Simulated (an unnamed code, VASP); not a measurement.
# C (Diamond): VASP beside the unnamed code

Aim: how closely do two programs agree when they are given the same cell, functional and k mesh? The cell is taken from a series of VASP runs on this material, whose earlier steps may have relaxed, scaled or displaced it; both programs get it as it stands. Valence electrons are named where the data sets of a main pair hold unlike numbers.

Program: the unnamed code. Level of theory: plane waves, with VASP 6.6.1 beside it; r2SCAN. Results are calculated unless marked as measured.

## (1) Set-up

The structure is cubic, space group Fd-3m (No. 227). The conventional cell has a = 3.581 Å, b = 3.581 Å, c = 3.581 Å, α = 90.00°, β = 90.00°, γ = 90.00°. C has 4 C at 1.55 Å nearest.

## (2) the unnamed code: elastic constants, r2SCAN

The unnamed code runs on its default PAW (the set named soft_2) files.

Elastic constants are differences of stresses under small strains, so they test the stress and the mesh.

input.yaml reads:

```yaml
crystal:
  lattice:
    - [0.0, 1.7904552648, 1.7904552648]
    - [1.7904552648, 0.0, 1.7904552648]
    - [1.7904552648, 1.7904552648, 0.0]
  atoms:
    - { symbol: C, position: [0.75, 0.75, 0.75] }
    - { symbol: C, position: [0.5, 0.5, 0.5] }
hamiltonian:
  xc: r2scan
  pseudopotentials: { kind: paw }
kpoints:
  mp_grid: { grid: [10, 10, 10] }
scf:
  occupations: { method: gaussian, width: 0.03 }
elastic:
  mode: relaxed_ion
  stencil: two_point
output:
  forces: true
  stress: true
```

On the command line:

```bash
dft run input.yaml --threads 4 --pin off --max-ram 9216MiB --backend cpu --events-out ev --progress --plain --runs-dir out
```

Numbers of over 12 decimals in the logs are rounded to 6 here.

Log:

```text
Engine: dft, aarch64-unknown-linux-gnu
Pseudopotentials: kind: paw
Pseudopotential: C, paw, valence charge 4, recommended cutoff 500 eV (meta_gga), C.paw
Functional definition: r2SCAN
  parameter k0 = 0.174
  parameter k1 = 0.065
  parameter a1 = 4.9479
  exchange = r2scan_x(k0 = k0, k1 = k1, a1 = a1)
  correlation = r2scan_c
Crystal: 2 atoms, lattice volume = 11.479 Å³
Basis set: ecut = 500 eV, 283 PW (Γ), exchange–correlation on 80×80×80 points (64 copies of the dense FFT grid, shifted against one another)
Bands: 8, of which v1, the nominal top of the filled ones, is band 4 counted from 1 (3 counted from 0)
Symmetry: 48 space group operations
Space group: Fd-3m (ITA 227), of the structure as read, at distance tolerance 2.3e-5 Å
k-points: 47 of 1000
Non-local potential: C, projectors of the file, l = 0: 2, l = 1: 2, l = 2: 1
PAW form: soft (Blöchl's): semilocal exchange-correlation on the pseudo side does not see the compensation charge
PAW frozen core: C, regenerated for the run's functional (the file was generated under x = pbe(κ = 0.804, μ = 0.219515), c = pbe(β = 0.066725))
PAW one-centre angular grid: C, 302 points (default); XC on 239 of its mesh's 2573 points in the sphere
Initial density: superposition of atomic densities (neutral atoms: chi_scale 0, normalization atom), corrected by the library's trained network
Initial wavefunctions: pseudopotential atomic-orbital guess
Functional: x = r2scan, c = r2scan; τ floored in thin density (d = 2e-4 eV/Å³)
SCF iter   1: F=—  HF=-503.052131 eV  |F-HF|=—  |Δ(HF+E_count)|=         —  Δρ=8.86e-3  dr2=2.41e-3  dr2_τ=3.68e-1  ethr=1.77e-3  ⟨swp⟩=5.5  Hψ=2587  notcnv=0
preconditioner: auto → none  [insulator: Δε(μ)=4.309 eV  Ē_g=20.604 eV  σ=0.030 eV  W_gap=1.00  n_scr=0 (ndim 8)  ℏωp=31.0 eV  f_vac=0.000  D(μ)=0.00/eV (n_scr^D=0)  ε∞_Penn≈3.3]
SCF iter   2: F=—  HF=-503.106674 eV  |F-HF|=—  |Δ(HF+E_count)|=   5.45e-2  Δρ=5.56e-3  dr2=9.83e-4  dr2_τ=5.63e-5  ethr=3.02e-5  ⟨swp⟩=2.0  Hψ=1129  notcnv=0
SCF iter   3: F=—  HF=-503.106697 eV  |F-HF|=—  |Δ(HF+E_count)|=   2.31e-5  Δρ=1.87e-3  dr2=1.20e-4  dr2_τ=1.60e-5  ethr=1.23e-5  ⟨swp⟩=2.4  Hψ=560  notcnv=0
SCF iter   4: F=—  HF=-503.106731 eV  |F-HF|=—  |Δ(HF+E_count)|=   3.39e-5  Δρ=4.06e-4  dr2=5.65e-6  dr2_τ=3.55e-7  ethr=1.50e-6  ⟨swp⟩=1.2  Hψ=400  notcnv=0
SCF iter   5: F=—  HF=-503.106734 eV  |F-HF|=—  |Δ(HF+E_count)|=   3.80e-6  Δρ=1.01e-4  dr2=3.50e-7  dr2_τ=3.87e-8  ethr=7.06e-8  ⟨swp⟩=1.4  Hψ=431  notcnv=0
SCF iter   6: F=—  HF=-503.106734 eV  |F-HF|=—  |Δ(HF+E_count)|=   3.85e-7  Δρ=6.10e-6  dr2=1.20e-9  dr2_τ=1.85e-10  ethr=4.38e-9  ⟨swp⟩=2.4  Hψ=559  notcnv=0
SCF iter   7: F=—  HF=-503.106734 eV  |F-HF|=—  |Δ(HF+E_count)|=   1.28e-9  Δρ=7.53e-7  dr2=1.88e-11  dr2_τ=3.08e-12  ethr=1.50e-11  ⟨swp⟩=2.7  Hψ=572  notcnv=0
SCF iter   8: F=-503.106734 eV  HF=-503.106734 eV  |F-HF|=0.00e0  |Δ(HF+E_count)|=  1.65e-11  Δρ=1.18e-8  dr2=3.84e-15  dr2_τ=7.85e-16  ethr=1.00e-12  ⟨swp⟩=3.2  Hψ=1531  notcnv=0
SCF 1 converged in 8 iterations: F = -503.106734 eV  dr2 = 3.84e-15
  greatest PAW one-centre occupation: 0.656 electrons in one spin orbital (limit 2), on the C atom at site 1 (counted from 0), in its partial waves of l = 0
Initial density: handed on by an earlier stage of this run
Initial wavefunctions: those handed on with the density
iter 1 solved again at ethr=1.00e-12 eV; its pass at ethr=3.10e-3 eV (dr2=3.16e-15 eV) is discarded
SCF iter   1: F=—  HF=-503.106734 eV  |F-HF|=—  |Δ(HF+E_count)|=         —  Δρ=1.18e-8  dr2=3.89e-15  dr2_τ=7.98e-16  ethr=1.00e-12  ⟨swp⟩=1.3  Hψ=2804  notcnv=0
preconditioner: auto → none  [insulator: Δε(μ)=4.368 eV  Ē_g=20.566 eV  σ=0.030 eV  W_gap=1.00  n_scr=0 (ndim 8)  ℏωp=31.0 eV  f_vac=0.000  D(μ)=0.00/eV (n_scr^D=0)  ε∞_Penn≈3.3]
SCF iter   2: F=-503.106734 eV  HF=-503.106734 eV  |F-HF|=2.84e-13  |Δ(HF+E_count)|=    0.00e0  Δρ=5.90e-9  dr2=9.63e-16  dr2_τ=1.25e-16  ethr=1.00e-12  ⟨swp⟩=4.0  Hψ=1093  notcnv=0
SCF 2 converged in 2 iterations: F = -503.106734 eV  dr2 = 9.63e-16
Crystal: 2 atoms, lattice volume = 11.456 Å³
Symmetry: 16 space group operations
k-points: 102 of 1000
iter 1 solved again at ethr=2.98e-7 eV; its pass at ethr=3.10e-3 eV (dr2=2.39e-5 eV) is discarded
SCF iter   1: F=—  HF=-503.107642 eV  |F-HF|=—  |Δ(HF+E_count)|=         —  Δρ=4.99e-4  dr2=2.32e-5  dr2_τ=2.61e-5  ethr=2.98e-7  ⟨swp⟩=1.9  Hψ=6378  notcnv=0
preconditioner: auto → none  [insulator: Δε(μ)=4.319 eV  Ē_g=20.597 eV  σ=0.030 eV  W_gap=1.00  n_scr=0 (ndim 8)  ℏωp=31.0 eV  f_vac=0.000  D(μ)=0.00/eV (n_scr^D=0)  ε∞_Penn≈3.3]
SCF iter   2: F=—  HF=-503.107659 eV  |F-HF|=—  |Δ(HF+E_count)|=   1.77e-5  Δρ=2.17e-4  dr2=4.26e-6  dr2_τ=1.50e-7  ethr=2.90e-7  ⟨swp⟩=2.0  Hψ=1178  notcnv=0
SCF iter   3: F=—  HF=-503.107659 eV  |F-HF|=—  |Δ(HF+E_count)|=   1.02e-7  Δρ=1.85e-5  dr2=1.50e-8  dr2_τ=1.81e-9  ethr=5.33e-8  ⟨swp⟩=2.1  Hψ=1230  notcnv=0
SCF iter   4: F=—  HF=-503.107660 eV  |F-HF|=—  |Δ(HF+E_count)|=   7.72e-7  Δρ=4.21e-6  dr2=8.67e-10  dr2_τ=9.57e-11  ethr=1.87e-10  ⟨swp⟩=2.7  Hψ=1253  notcnv=0
SCF iter   5: F=—  HF=-503.107660 eV  |F-HF|=—  |Δ(HF+E_count)|=  8.66e-10  Δρ=3.35e-7  dr2=5.16e-12  dr2_τ=4.22e-13  ethr=1.08e-11  ⟨swp⟩=2.3  Hψ=1199  notcnv=0
[...]
SCF iter   5: F=—  HF=-503.106652 eV  |F-HF|=—  |Δ(HF+E_count)|=  1.06e-10  Δρ=5.84e-7  dr2=1.77e-11  dr2_τ=1.10e-12  ethr=2.95e-12  ⟨swp⟩=2.2  Hψ=2017  notcnv=0
SCF iter   6: F=—  HF=-503.106652 eV  |F-HF|=—  |Δ(HF+E_count)|=  1.23e-11  Δρ=4.92e-8  dr2=1.40e-13  dr2_τ=6.83e-14  ethr=2.21e-13 (applied; sched 1.00e-12)  ⟨swp⟩=2.3  Hψ=2032  notcnv=0
SCF iter   7: F=-503.106652 eV  HF=-503.106652 eV  |F-HF|=3.41e-13  |Δ(HF+E_count)|=  1.14e-13  Δρ=7.47e-9  dr2=2.52e-15  dr2_τ=1.29e-15  ethr=1.00e-12  ⟨swp⟩=4.0  Hψ=3934  notcnv=0
SCF 5 converged in 7 iterations: F = -503.106652 eV  dr2 = 2.52e-15
relax step   1: F+E_penalty+E_count = -503.10665194 eV  Δ(F+E_penalty+E_count) = +0.000e0 eV  max|allowed force component| = 2.556e-3 eV/Å  Δτ_max = 0.0000 Å  (7 SCF iters, accepted)
[...]
relax step   2: F+E_penalty+E_count = -503.10665201 eV  Δ(F+E_penalty+E_count) = -6.705e-8 eV  max|allowed force component| = 1.232e-3 eV/Å  Δτ_max = 0.0000 Å  (4 SCF iters, accepted)
[...]
relax step   3: F+E_penalty+E_count = -503.10665203 eV  Δ(F+E_penalty+E_count) = -2.027e-8 eV  max|allowed force component| = 9.962e-8 eV/Å  Δτ_max = 0.0000 Å  (4 SCF iters, accepted)
[...]
relax step   1: F+E_penalty+E_count = -503.10665194 eV  Δ(F+E_penalty+E_count) = +0.000e0 eV  max|allowed force component| = 2.556e-3 eV/Å  Δτ_max = 0.0000 Å  (7 SCF iters, accepted)
[...]
relax step   2: F+E_penalty+E_count = -503.10665203 eV  Δ(F+E_penalty+E_count) = -8.732e-8 eV  max|allowed force component| = 1.396e-8 eV/Å  Δτ_max = 0.0000 Å  (5 SCF iters, accepted)
iter 1 solved again at ethr=1.00e-12 eV; its pass at ethr=3.10e-3 eV (dr2=5.53e-15 eV) is discarded
SCF iter   1: F=—  HF=-503.106652 eV  |F-HF|=—  |Δ(HF+E_count)|=         —  Δρ=1.19e-8  dr2=5.36e-15  dr2_τ=6.68e-16  ethr=1.00e-12  ⟨swp⟩=1.3  Hψ=10257  notcnv=0
SCF iter   2: F=-503.106652 eV  HF=-503.106652 eV  |F-HF|=1.71e-13  |Δ(HF+E_count)|=  2.27e-13  Δρ=6.18e-9  dr2=1.44e-15  dr2_τ=3.96e-17  ethr=1.00e-12  ⟨swp⟩=3.9  Hψ=3909  notcnv=0
SCF 11 converged in 2 iterations: F = -503.106652 eV  dr2 = 1.44e-15
SCF converged after 2 iterations
Free energy (F): -503.106734 eV
Harris-Foulkes:  -503.106734 eV  (|F-HF|=2.84e-13)
Internal energy: -503.106734 eV  (E = F + TS)
E sigma→0 (E₀):  -503.106734 eV
Fermi energy:    15.258250 eV
--- Per-component energies (eV) ---
  E_band       = 29.153661
  E_kinetic    = 183.301709
  E_local      = -121.981166  (includes V_loc(G=0)·N_el)
  E_nonlocal   = 52.373109
  E_hartree    = 26.837409
  E_xc         = -95.640605
  E_vxc        = -132.147014  (∫ρ·V_xc dr)
  E_paw        = -201.363254  (= ΣΔE_a)
  E_vpaw       = -13.043446  (= ΣTr[D̂ρ^β])
  E_aug_tail   = 0.000008  (compensation charges beyond the density's cutoff)
  E_vtau       = 6.975644  (kinetic-family band-sum trace: ∫τ·v_τ [+ j·A + Jᵃ·Aᵃ] dr)
  E_ewald      = -346.584396
  E_core_change = -0.049547  (= ΣΔE_core)
  E_smearing   = -0.000000  (= −TS)
  E_closure    = 0.000000  (closes the sum)
  Σ components = -503.106734   (vs F -503.106734, Δ=0.00e0)
--- Forces (eV/Å), atoms counted from 1 ---
  atom   1  C     -0.00000000     0.00000000     0.00000000
  atom   2  C      0.00000000     0.00000000    -0.00000000
  max |Σ_I F_I| component: 5.55e-17 eV/Å
--- Stress (GPa, compression-positive) ---
       -7.562644       0.000000      -0.000000
       -0.000000      -7.562644      -0.000000
        0.000000       0.000000      -7.562644
  P = ⅓ Tr σ = -7.5626 GPa (-75.626 kbar)
--- Band table (eV; the first three rows and the last of 47) ---
  k-point 0: bands = ["-9.4349", "13.0745", "13.0745", "13.0745", "18.9209", "18.9209", "18.9209", "26.5652"]
  k-point 1: bands = ["-9.1484", "11.3013", "12.6063", "12.6063", "19.5368", "19.5368", "19.8988", "26.8762"]
  k-point 2: bands = ["-8.2944", "7.9319", "11.6874", "11.6874", "20.7259", "20.7259", "21.0831", "27.7440"]
  k-point 46: bands = ["0.2522", "0.2522", "4.6768", "4.6768", "22.9074", "22.9074", "27.1574", "27.1574"]
--- Elastic constants: 2 strain directions × 2 members + reference (group order 48) ---
  dense FFT box of the reference and of every strained cell: 20×20×20
  strains applied: 11, 23; error gains: componentwise 1.00 (the most a stress slope's error grows in a printed constant), spectral 1.73 (1 for all six strains in a standard setting)
  C = ∂σ_k/∂η_j (tension-positive GPa; Voigt order 11 22 33 23 13 12):
      1071.354     98.640     98.640     -0.000      0.000      0.000
        98.640   1071.354     98.640      0.000     -0.000      0.000
        98.640     98.640   1071.354      0.000      0.000      0.000
         0.000     -0.000     -0.000    563.223      0.000      0.000
        -0.000      0.000      0.000      0.000    563.223      0.000
         0.000     -0.000      0.000     -0.000      0.000    563.223
  reference stress σ⁰ (GPa):      7.563      7.563      7.563      0.000     -0.000     -0.000
  C* (energy form; C + prestress term) asymmetry max|C*_kj − C*_jk| = 1.421e-14 GPa — a small one proves nothing (zero by symmetry where the batch's group is 432, −43m or m−3m); a large one is finite-difference/SCF noise where every solve meets its electron count
  moduli (Voigt/Reuss/Hill, GPa): K = 422.88/422.88/422.88   G = 532.48/529.73/531.11   E = 1123.13   ν = 0.057
  mechanically stable: yes (min eigenvalue of sym C = 563.22 GPa)
  strain η (Voigt 11):  stress-route row diagonal C_11 = 1071.35 GPa, energy-path curvature d²(F+E_count+ΔE)/dδ²/Ω₀ = 1071.09 GPa
         δ    σ_11 (GPa)             F (eV)   n_scf  n_hpsi   n_pw
    -2.000e-3       5.4134        -503.1076600       6   15609    303   relax 0 steps, max|allowed force component| 2.22e-16 eV/Å
     2.000e-3       9.6988        -503.1054959       4   13240    303   relax 0 steps, max|allowed force component| 2.22e-16 eV/Å
  strain η (Voigt 23):  stress-route row diagonal C_44 = 563.22 GPa, energy-path curvature d²(F+E_count+ΔE)/dδ²/Ω₀ = 559.22 GPa
         δ    σ_23 (GPa)             F (eV)   n_scf  n_hpsi   n_pw
    -2.000e-3      -1.1264        -503.1066520       2   16242    303   relax 3 steps, max|allowed force component| 9.96e-8 eV/Å
     2.000e-3       1.1264        -503.1066520       2   16192    303   relax 2 steps, max|allowed force component| 1.40e-8 eV/Å
```

Wall time 5.4 s (4 threads of Arm Neoverse V2, shared host); peak memory 0.31 GiB; 17 s of CPU time.

(Part 1 of 2 ends here.)

[Lines on the potential files, build, host, timing and source positions are cut from VASP's logs without a mark.]

[Logs are printed without paths, hosts, clocks, repeated set-up lines and the standing remarks that a program may print on its own settings, such as how far it seeks lower states.]

[Hosts, paths, dates, database ids (printed as entryN), source tags and the programs' standing remarks are cut or masked in the printed files.]

[VASP runs that did not converge can be left out without a line of their own.]
